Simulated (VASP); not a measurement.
# MgO (P6_3mc) in VASP: notebook

The runs below take MgO through single point, with LDA.

Everything below comes from runs of VASP 6.6.1. Logs are shortened: lines on timing, memory, paths and dates and some standing lists are left out, and cuts for length are marked.

**1. The cell of the first run**

It takes space group P6_3mc (No. 186, hexagonal). The conventional cell has a = 3.308 Å, b = 3.308 Å, c = 4.983 Å, α = 90.00°, β = 90.00°, γ = 120.00°. Mg (site symmetry 3m) has 4 O at 1.97 to 1.99 Å within 2.6 Å. Within 2.6 Å of O (site symmetry 3m) lie 4 Mg at 1.97 to 1.99 Å.

**2. Single point, LDA**

Input file INCAR:

```
SYSTEM = MgO
  PREC = Accurate
  ENCUT = 520
  EDIFF = 1E-6
  ISMEAR = 0
  SIGMA = 0.05
  LREAL = .False.
  LASPH = .True.
  NELM = 60
  ALGO = Normal
  ISIF = 2
  LWAVE = .False.
  LCHARG = .False.
  GGA = CA
  NBANDS = 16
```

Input file KPOINTS:

```
regular mesh
0
Gamma
  9 9 6
  0 0 0
```

Input file POSCAR:

```
MgO
1.0
    3.3077869865      0.0000000000      0.0000000000
   -1.6538934933      2.8646275606      0.0000000000
    0.0000000000      0.0000000000      4.9828816700
Mg O
2 2
Direct
    0.3333333333      0.6666666667      0.0021597400
    0.6666666667      0.3333333333      0.5021597400
    0.3333333333      0.6666666667      0.4024402600
    0.6666666667      0.3333333333      0.9024402600
```

Potentials or basis: VASP PAW LDA potentials, release 64 (Mg, O).

Run with:

```bash
$ cat potpaw_LDA.64/Mg/POTCAR potpaw_LDA.64/O/POTCAR > POTCAR
$ mpirun -np 1 vasp_std > vasp.out
```

OUTCAR:

```text
SYSTEM = MgO
   PREC = Accurate
   ENCUT = 520
   EDIFF = 1E-6
   ISMEAR = 0
   LREAL = .False.
   LASPH = .True.
   NELM = 60
   ISIF = 2
   GGA = CA

 ion  position               nearest neighbor table
   1  0.333  0.667  0.002-   4 1.97   4 1.97   4 1.97   3 1.99   2 3.14   2 3.14   2 3.14   2 3.14
                             2 3.14   2 3.14
   2  0.667  0.333  0.502-   3 1.97   3 1.97   3 1.97   4 1.99   1 3.14   1 3.14   1 3.14   1 3.14
                             1 3.14   1 3.14
   3  0.333  0.667  0.402-   2 1.97   2 1.97   2 1.97   1 1.99
   4  0.667  0.333  0.902-   1 1.97   1 1.97   1 1.97   2 1.99

  LATTYP: Found a hexagonal cell.
 ALAT       =     3.3077869865
 C/A-ratio  =     1.5064094787

  Lattice vectors:

 A1 = (   3.3077869865,   0.0000000000,   0.0000000000)
 A2 = (  -1.6538934933,   2.8646275606,   0.0000000000)
 A3 = (   0.0000000000,   0.0000000000,   4.9828816700)

Analysis of symmetry for initial positions (statically):
=====================================================================
 Subroutine PRICEL returns:
 Original cell was already a primitive cell.

 Routine SETGRP: Setting up the symmetry group for a
 hexagonal supercell.

 Subroutine GETGRP returns: Found 12 space group operations
 (whereof  6 operations were pure point group operations)
 out of a pool of 24 trial point group operations.

The static configuration has the point symmetry C_3v.
 The point group associated with its full space group is C_6v.

Analysis of symmetry for dynamics (positions and initial velocities):
=====================================================================
 Subroutine PRICEL returns:
 Original cell was already a primitive cell.

 Routine SETGRP: Setting up the symmetry group for a
 hexagonal supercell.

 Subroutine GETGRP returns: Found 12 space group operations
 (whereof  6 operations were pure point group operations)
 out of a pool of 24 trial point group operations.

The dynamic configuration has the point symmetry C_3v.
 The point group associated with its full space group is C_6v.

 Subroutine INISYM returns: Found 12 space group operations
 (whereof  6 operations are pure point group operations),
 and found     1 'primitive' translations

----------------------------------------------------------------------------------------

                                     Primitive cell

  volume of cell :      47.2157

  direct lattice vectors                    reciprocal lattice vectors
     3.307786987  0.000000000  0.000000000     0.302316928  0.174542760  0.000000000
    -1.653893493  2.864627561  0.000000000     0.000000000  0.349085519  0.000000000
     0.000000000  0.000000000  4.982881670     0.000000000  0.000000000  0.200687086

  length of vectors
     3.307786987  3.307786987  4.982881670     0.349085519  0.349085519  0.200687086

  position of ions in fractional coordinates (direct lattice)
     0.333333333  0.666666667  0.002159740
     0.666666667  0.333333333  0.502159740
     0.333333333  0.666666667  0.402440260
     0.666666667  0.333333333  0.902440260

  ion indices of the primitive-cell ions
   primitive index   ion index
                 1           1
                 2           2
                 3           3
                 4           4

----------------------------------------------------------------------------------------

 KPOINTS: regular mesh

Automatic generation of k-mesh.
 Grid dimensions read from file:
 generate k-points for:    9    9    6

 Generating k-lattice:

  Cartesian coordinates                     Fractional coordinates (reciprocal lattice)
     0.033590770  0.019393640  0.000000000     0.111111111 -0.000000000  0.000000000
     0.000000000  0.038787280  0.000000000     0.000000000  0.111111111  0.000000000
     0.000000000  0.000000000  0.033447848     0.000000000  0.000000000  0.166666667

  Length of vectors
     0.038787280  0.038787280  0.033447848

  Shift w.r.t. Gamma in fractional coordinates (k-lattice)
     0.000000000  0.000000000  0.000000000

 Subroutine IBZKPT returns following result:
 ===========================================

 Found     48 irreducible k-points:

 Following reciprocal coordinates:
            Coordinates               Weight
  0.000000  0.000000  0.000000      1.000000
  0.111111  0.000000  0.000000      6.000000
  0.222222  0.000000  0.000000      6.000000
  0.333333  0.000000  0.000000      6.000000
  0.444444  0.000000  0.000000      6.000000
  0.111111  0.111111  0.000000      6.000000
[... 16 lines left out ...]
  0.333333  0.222222  0.166667     24.000000
  0.333333  0.333333  0.166667      4.000000
 [... further k-points ...]
   k-points           NKPTS =     48   k-points in BZ     NKDIM =     48   number of bands    NBANDS=     16
   number of dos      NEDOS =    301   number of ions     NIONS =      4
   total plane-waves  NPLWV =  31360
   dimension x,y,z NGX =    28 NGY =   28 NGZ =   40
   dimension x,y,z NGXF=    56 NGYF=   56 NGZF=   80
   ions per type =               2   2
   NGX,Y,Z   is equivalent  to a cutoff of  14.07, 14.07, 13.35 a.u.
   NGXF,Y,Z  is equivalent  to a cutoff of  28.15, 28.15, 26.69 a.u.
 SYSTEM =  MgO
   PREC   = accura    normal or accurate (medium, high low for compatibility)
   ISTART =      0    job   : 0-new  1-cont  2-samecut
   ICHARG =      2    charge: 1-file 2-atom 10-const
   ISPIN  =      1    spin polarized calculation?
   LNONCOLLINEAR =      F non collinear calculations
   LSORBIT =      F    spin-orbit coupling
   LASPH  =      T    aspherical Exc in radial PAW
   ENCUT  =  520.0 eV  38.22 Ry    6.18 a.u.   6.15  6.15  9.26*2*pi/ulx,y,z
   NELM   =     60;   NELMIN=  2; NELMDL= -5     # of ELM steps
   EDIFF  = 0.1E-05   stopping-criterion for ELM
   LREAL  =      F    real-space projection
   EDIFFG = 0.1E-04   stopping-criterion for IOM
   NSW    =      0    number of steps for IOM
   IBRION =     -1    ionic relax: 0-MD 1-quasi-New 2-CG
   NFREE  =      0    steps in history (QN), initial steepest desc. (CG)
   ISIF   =      2    stress and relaxation
   ISYM   =      2    0-nonsym 1-usesym 2-fastsym
   POTIM  = 0.5000    time-step for ionic-motion
   TEBEG  =    0.0;   TEEND  =   0.0 temperature during run
   PSTRESS=    0.0 pullay stress
   NELECT =      16.0000    total number of electrons
   NUPDOWN=      -1.0000    fix difference up-down
   EMIN   =  10.00;   EMAX   =-10.00  energy-range for DOS
   EFERMI =   0.00;   METHOD = LEGACY
   ISMEAR =     0;   SIGMA  =   0.05  broadening in eV -4-tet -1-fermi 0-gaus
   EFERMI_NEDOS =   21; number of points for ismear=-14 and -15
   IALGO  =     38    algorithm
   IMIX   =      4    mixing-type and parameters
     AMIX     =   0.40;   BMIX     =  1.00
     AMIX_MAG =   1.60;   BMIX_MAG =  1.00
  volume/ion in A,a.u.               =      11.80        79.66
  Fermi-wavevector in a.u.,A,eV,Ry     =   1.141351  2.156842 17.724080  1.302683
  Thomas-Fermi vector in A             =   2.278052
   LORBIT       =      0    0 simple, 1 ext, 2 COOP (PROOUT), +10 PAW based schemes
   GGA     = CA    functional components
   LHFCALC =     F    Hartree Fock is set to
   AEXX    =    0.0000 exact exchange contribution
   IVDW    =     0    specifies the selected vdW correction
   LEPSILON=     F    determine dielectric tensor
   LRPA    =     F    only Hartree local field effects (RPA)
 non-spin polarized calculation
 Gauss-broadening in eV      SIGMA  =   0.05
  energy-cutoff  :      520.00
  volume of cell :       47.22
 maximum number of plane-waves:      1303
 NGX is ok and might be reduce to    28
   NGX = 13   NGY = 13   NGZ = 19

 number of electron      15.9999997 magnetization

 Free energy of the ion-electron system (eV)
  ---------------------------------------------------
  ext. energy  EPLUGINS =         0.00000000
  ---------------------------------------------------
  free energy    TOTEN  =       -26.22836885 eV

  energy without entropy =      -26.22836885  energy(sigma->0) =      -26.22836885

 E-fermi :   1.1106     XC(G=0): -10.2707

 val. band max:        0.8242831062   @ k =   0.0000   0.0000   0.0000
 cond. band min:       4.1816582333   @ k =   0.0000   0.0000   0.0000
 fundamental gap:      3.3573751271
 Fermi energy:         1.1106396068

 k-point     1 :       0.0000    0.0000    0.0000
  band No.  band energies     occupation
      1     -15.1578      2.00000
      2     -14.2982      2.00000
      3      -2.5276      2.00000
      4       0.0244      2.00000
      5       0.0244      2.00000
      6       0.3727      2.00000
[... 8 lines left out ...]
     15      16.9559      0.00000
     16      16.9559      0.00000

 k-point     2 :       0.1111    0.0000    0.0000
  band No.  band energies     occupation
      1     -15.0930      2.00000
      2     -14.2768      2.00000
      3      -2.4066      2.00000
      4      -0.2841      2.00000
      5      -0.0590      2.00000
      6      -0.0031      2.00000
[... 8 lines left out ...]
     15      16.6660      0.00000
     16      16.9386      0.00000

 k-point     3 :       0.2222    0.0000    0.0000
  band No.  band energies     occupation
      1     -14.9186      2.00000
      2     -14.2289      2.00000
      3      -2.0655      2.00000
      4      -1.0923      2.00000
      5      -0.5716      2.00000
      6      -0.2346      2.00000
[... 8 lines left out ...]
     15      15.5778      0.00000
     16      15.9585      0.00000

 k-point     4 :       0.3333    0.0000    0.0000
  band No.  band energies     occupation
      1     -14.6917      2.00000
      2     -14.1945      2.00000
      3      -1.8704      2.00000
      4      -1.5597      2.00000
      5      -1.0705      2.00000
      6      -0.4039      2.00000
[... 8 lines left out ...]
     15      14.9252      0.00000
     16      16.1182      0.00000
[... 324 lines left out ...]
 k-point    22 :       0.2222    0.2222    0.1667
  band No.  band energies     occupation
      1     -14.5520      2.00000
      2     -14.2152      2.00000
      3      -1.8849      2.00000
      4      -1.7386      2.00000
      5      -0.7291      2.00000
      6      -0.6921      2.00000
[... 8 lines left out ...]
     15      14.3965      0.00000
     16      16.9503      0.00000

 k-point    23 :       0.3333    0.2222    0.1667
  band No.  band energies     occupation
      1     -14.3976      2.00000
      2     -14.2322      2.00000
      3      -2.0906      2.00000
      4      -1.5544      2.00000
      5      -1.1211      2.00000
      6      -0.4611      2.00000
[... 8 lines left out ...]
     15      14.1442      0.00000
     16      16.9430      0.00000

 k-point    24 :       0.3333    0.3333    0.1667
  band No.  band energies     occupation
      1     -14.2913      2.00000
      2     -14.2913      2.00000
      3      -1.9351      2.00000
      4      -1.4370      2.00000
      5      -1.4370      2.00000
      6      -0.6257      2.00000
[... 8 lines left out ...]
     15      14.0346      0.00000
     16      17.8046      0.00000

 [... further k-points ...]

------------------------ aborting loop because EDIFF is reached ----------------------------------------

  FORCE on cell =-STRESS in cart. coord.  units (eV):
  Direction    XX          YY          ZZ          XY          YZ          ZX
  --------------------------------------------------------------------------------------
  -------------------------------------------------------------------------------------
  Total       -1.6567307     -1.6567307     -1.4492542      0.0000000      0.0000000     -0.0000000
  in kB      -56.2181091    -56.2181091    -49.1777741      0.0000000      0.0000000     -0.0000000
  external PRESSURE =     -53.8713308 kB  Pullay stress =       0.0000000 kB

 VOLUME and BASIS-vectors are now :
 -----------------------------------------------------------------------------
  energy-cutoff  :      520.00
  volume of cell :       47.22
      direct lattice vectors                 reciprocal lattice vectors
     3.307786987  0.000000000  0.000000000     0.302316928  0.174542760  0.000000000
    -1.653893493  2.864627561  0.000000000     0.000000000  0.349085519  0.000000000
     0.000000000  0.000000000  4.982881670     0.000000000  0.000000000  0.200687086

 POSITION                                       TOTAL-FORCE (eV/Angst)
 -----------------------------------------------------------------------------------
     -0.00000      1.90975      0.01076         0.000000     -0.000000      0.048111
      1.65389      0.95488      2.50220        -0.000000      0.000000      0.048111
     -0.00000      1.90975      2.00531         0.000000      0.000000     -0.048111
      1.65389      0.95488      4.49675        -0.000000     -0.000000     -0.048111
 -----------------------------------------------------------------------------------
    total drift:                               -0.000000     -0.000000      0.001545

  FREE ENERGIE OF THE ION-ELECTRON SYSTEM (eV)
  ---------------------------------------------------
  free  energy   TOTEN  =       -26.2283688530 eV

  energy  without entropy=      -26.2283688530  energy(sigma->0) =      -26.22836885
```

Wall time 17 s (1 thread of Intel Xeon Platinum 8559C (Emerald Rapids), shared host); peak memory 0.17 GiB.

Results:

| Item | Value |
| --- | --- |
| Free energy | -26.2284 eV |
| Pressure | -5.4 GPa |
| Largest force | 0.048 eV/Å |
| Band gap on the k mesh | 3.36 eV, direct |

Forces in eV/Å, atoms in the order of the input:
```
Mg   0.000  0.000  0.048
Mg   0.000  0.000  0.048
O    0.000  0.000 -0.048
O    0.000  0.000 -0.048
```

Levels at points of the mesh, in eV from the valence-band top:
```tsv
k point	band 5	band 6	band 7	band 8	band 9	band 10	band 11	band 12
(0.00, 0.00, 0.00)	-0.80	-0.45	-0.45	0.00	3.36	8.31	10.16	13.81
(0.00, 0.00, 0.50)	-0.63	-0.63	-0.63	-0.63	5.86	5.86	12.96	12.96
```

A k mesh can miss the band edges. Expect the measured gap to be larger: semilocal functionals such as LDA lack the derivative discontinuity.

**3. Single point, LDA**

Input file INCAR:

```
ALGO     = Normal         # electronic algorithm
EDIFF    = 1E-6           # SCF threshold, eV
ENCUT    = 520            # plane-wave cutoff, eV
GGA      = CA             # functional
ISIF     = 2              # what is computed and relaxed
ISMEAR   = 0              # smearing method
LASPH    = True           # aspherical terms in the spheres
LCHARG   = False          # write CHGCAR
LREAL    = False          # projectors in reciprocal space
LWAVE    = False          # write WAVECAR
NBANDS   = 16             # bands
NELM     = 60             # most SCF steps
PREC     = Accurate       # precision mode
SIGMA    = 0.05           # smearing width, eV
```

Input file KPOINTS:

```
k-points
0
Gamma
  9 9 6
```

POSCAR is that of step 2.

Potentials or basis: VASP PAW LDA potentials, release 64 (Mg, O).

Run with:

```bash
$ cat potpaw_LDA.64/Mg/POTCAR potpaw_LDA.64/O/POTCAR > POTCAR
$ mpirun -np 1 vasp_std > vasp.out
```

OUTCAR:

```text
EDIFF = 1E-6
   ENCUT = 520
   GGA = CA
   ISIF = 2
   ISMEAR = 0
   LASPH = True
   LREAL = False
   NELM = 60
   PREC = Accurate

 ion  position               nearest neighbor table
   1  0.333  0.667  0.002-   4 1.97   4 1.97   4 1.97   3 1.99   2 3.14   2 3.14   2 3.14   2 3.14
                             2 3.14   2 3.14
   2  0.667  0.333  0.502-   3 1.97   3 1.97   3 1.97   4 1.99   1 3.14   1 3.14   1 3.14   1 3.14
                             1 3.14   1 3.14
   3  0.333  0.667  0.402-   2 1.97   2 1.97   2 1.97   1 1.99
   4  0.667  0.333  0.902-   1 1.97   1 1.97   1 1.97   2 1.99

  LATTYP: Found a hexagonal cell.
 ALAT       =     3.3077869865
 C/A-ratio  =     1.5064094787

  Lattice vectors:

 A1 = (   3.3077869865,   0.0000000000,   0.0000000000)
 A2 = (  -1.6538934933,   2.8646275606,   0.0000000000)
 A3 = (   0.0000000000,   0.0000000000,   4.9828816700)

Analysis of symmetry for initial positions (statically):
=====================================================================
 Subroutine PRICEL returns:
[... 180 lines left out ...]
 val. band max:        0.8242831062   @ k =   0.0000   0.0000   0.0000
 cond. band min:       4.1816582333   @ k =   0.0000   0.0000   0.0000
 fundamental gap:      3.3573751271
 Fermi energy:         1.1106396068

 k-point     1 :       0.0000    0.0000    0.0000
  band No.  band energies     occupation
      1     -15.1578      2.00000
      2     -14.2982      2.00000
      3      -2.5276      2.00000
      4       0.0244      2.00000
      5       0.0244      2.00000
      6       0.3727      2.00000
[... 433 lines left out ...]
      3      -1.9351      2.00000
      4      -1.4370      2.00000
      5      -1.4370      2.00000
      6      -0.6257      2.00000
[... 8 lines left out ...]
     15      14.0346      0.00000
     16      17.8046      0.00000

 [... further k-points ...]

------------------------ aborting loop because EDIFF is reached ----------------------------------------

  FORCE on cell =-STRESS in cart. coord.  units (eV):
  Direction    XX          YY          ZZ          XY          YZ          ZX
  --------------------------------------------------------------------------------------
  -------------------------------------------------------------------------------------
  Total       -1.6567307     -1.6567307     -1.4492542      0.0000000      0.0000000     -0.0000000
  in kB      -56.2181091    -56.2181091    -49.1777741      0.0000000      0.0000000     -0.0000000
  external PRESSURE =     -53.8713308 kB  Pullay stress =       0.0000000 kB

 VOLUME and BASIS-vectors are now :
 -----------------------------------------------------------------------------
  energy-cutoff  :      520.00
  volume of cell :       47.22
      direct lattice vectors                 reciprocal lattice vectors
     3.307786987  0.000000000  0.000000000     0.302316928  0.174542760  0.000000000
    -1.653893493  2.864627561  0.000000000     0.000000000  0.349085519  0.000000000
     0.000000000  0.000000000  4.982881670     0.000000000  0.000000000  0.200687086

 POSITION                                       TOTAL-FORCE (eV/Angst)
 -----------------------------------------------------------------------------------
     -0.00000      1.90975      0.01076         0.000000     -0.000000      0.048111
      1.65389      0.95488      2.50220        -0.000000      0.000000      0.048111
     -0.00000      1.90975      2.00531         0.000000      0.000000     -0.048111
      1.65389      0.95488      4.49675        -0.000000     -0.000000     -0.048111
 -----------------------------------------------------------------------------------
    total drift:                               -0.000000     -0.000000      0.001545

  FREE ENERGIE OF THE ION-ELECTRON SYSTEM (eV)
  ---------------------------------------------------
  free  energy   TOTEN  =       -26.2283688530 eV

  energy  without entropy=      -26.2283688530  energy(sigma->0) =      -26.22836885
```

OSZICAR:

```text
N       E                     dE             d eps       ncg     rms          rms(c)
DAV:   1     0.568823140766E+02    0.56882E+02   -0.74878E+03  1536   0.884E+02
DAV:   2    -0.264448531517E+02   -0.83327E+02   -0.76348E+02  2128   0.193E+02
DAV:   3    -0.304895303311E+02   -0.40447E+01   -0.40359E+01  1720   0.441E+01
DAV:   4    -0.305060029529E+02   -0.16473E-01   -0.16472E-01  1896   0.335E+00
DAV:   5    -0.305060809912E+02   -0.78038E-04   -0.78038E-04  1744   0.216E-01    0.114E+01
DAV:   6    -0.264207635060E+02    0.40853E+01   -0.11874E+01  1536   0.257E+01    0.393E+00
DAV:   7    -0.262958442122E+02    0.12492E+00   -0.22519E-01  1536   0.366E+00    0.212E+00
DAV:   8    -0.262309650376E+02    0.64879E-01   -0.12123E-01  1656   0.339E+00    0.506E-01
DAV:   9    -0.262284609032E+02    0.25041E-02   -0.32650E-03  1880   0.487E-01    0.192E-01
DAV:  10    -0.262283715007E+02    0.89403E-04   -0.55096E-04  1624   0.196E-01    0.130E-02
DAV:  11    -0.262283694142E+02    0.20865E-05   -0.15571E-05  1888   0.285E-02    0.107E-02
DAV:  12    -0.262283688530E+02    0.56115E-06   -0.15460E-06  1432   0.109E-02
   1 F= -.26228369E+02 E0= -.26228369E+02  d E =-.330318E-18
```

Run time: 16 s. Hardware: 1 thread of Intel Xeon Platinum 8559C (Emerald Rapids), shared host; peak memory 0.17 GiB.

Results:

```
Free energy            : -26.2284 eV
Pressure               : -5.4 GPa
Largest force          : 0.048 eV/Å
Band gap on the k mesh : 3.36 eV, direct
```

Forces in eV/Å, atoms in the order of the input:
```
Mg   0.000  0.000  0.048
Mg   0.000  0.000  0.048
O    0.000  0.000 -0.048
O    0.000  0.000 -0.048
```

A k mesh can miss the band edges.

(Part 1 of 2 ends here.)
